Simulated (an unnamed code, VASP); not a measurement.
# Mg8H: VASP beside the unnamed code

```
Mg H
1.0
    -3.61457    3.61457    3.51368
     3.61457   -3.61457    3.51368
     3.61457    3.61457   -3.51368
Mg H
8 1
Direct
  0.00000 0.00000 0.00000
  0.00000 0.00000 0.50000
  0.00000 0.50000 0.00000
  0.00000 0.50000 0.50000
  0.50000 0.00000 0.00000
  0.50000 0.00000 0.50000
  0.50000 0.50000 0.00000
  0.50000 0.50000 0.50000
  0.12500 0.37500 0.25000
```

Alike in both runs: task relaxation of cell and atoms; functional PBE; k mesh 4 × 4 × 4; occupations gaussian, width 0.1 eV; no spin polarisation.

|  | VASP | unnamed code |
| --- | --- | --- |
| version | VASP 6.6.1 | unnamed code |
| potentials or method | VASP PAW PBE potentials, release 64 (Mg, H), cutoff 600 eV | scalar-relativistic, plane waves, PAW |
| valence electrons in the cell | 17 | 81 |

VASP gave:

- gap on the k mesh at the Fermi level, each at its own relaxed structure (eV): none
- relaxed volume (Å³/atom): 20.84
- relaxed cell length with the largest relative difference (Å): 6.250

Q: Which values does the unnamed code return?

A: gap on the k mesh at the Fermi level, each at its own relaxed structure (eV): none; relaxed volume (Å³/atom): 20.89; relaxed cell length with the largest relative difference (Å): 6.255.

A gap of «none» marks a metal or a gap that the smearing closes. VASP's potentials hold 17 valence electrons a cell and the unnamed code's 81, so a difference there can come from the potentials and not from the codes.

Noted on VASP's run: too few bands were computed for a metal, which may touch its energy and stress.

Time and hardware:

- unnamed code: 34 s of wall time on 2 threads of an Arm Neoverse V1, started by `dft run input.yaml --threads 2 --pin off --max-ram 5120MiB --backend cpu --events-out ev --progress --plain --runs-dir out`.

Each run was timed once on a shared host, so it is rough. The unnamed code's time covers its whole relaxation, of 8 steps. The unnamed code was a development build. These times show the scale of the cost.

Checking the settings:

The output of the VASP run above holds a warning:

```
Your highest band is occupied at some k-points! Unless you are
performing a calculation for an insulator or semiconductor, without
unoccupied bands, you have included TOO FEW BANDS!! Please increase
the parameter NBANDS in file INCAR to ensure that the highest band
is unoccupied at all k-points. It is always recommended to include
a few unoccupied bands to accelerate the convergence of
molecular-dynamics runs (even for insulators or semiconductors),
since the presence of unoccupied bands improves wavefunction
prediction and helps to suppress 'band-crossings'.
```

With 13 bands the highest one wasn't always empty. A run without an empty band can't tell whether further states should be occupied, and if they should, its results are off.

So the calculation was run again with this line in the INCAR, and nothing else changed:

```
NBANDS = 19
```

The warning no longer appears.

|  | first run | second run |
| --- | --- | --- |
| relaxed volume per atom (Å³) | 20.84 | 20.84 |
| relaxed length of the first cell vector (Å) | 6.250 | 6.250 |

Here the values hardly move, which could only be known by checking.

Both runs used VASP 6.6.1, the later one in a build with local bug fixes.
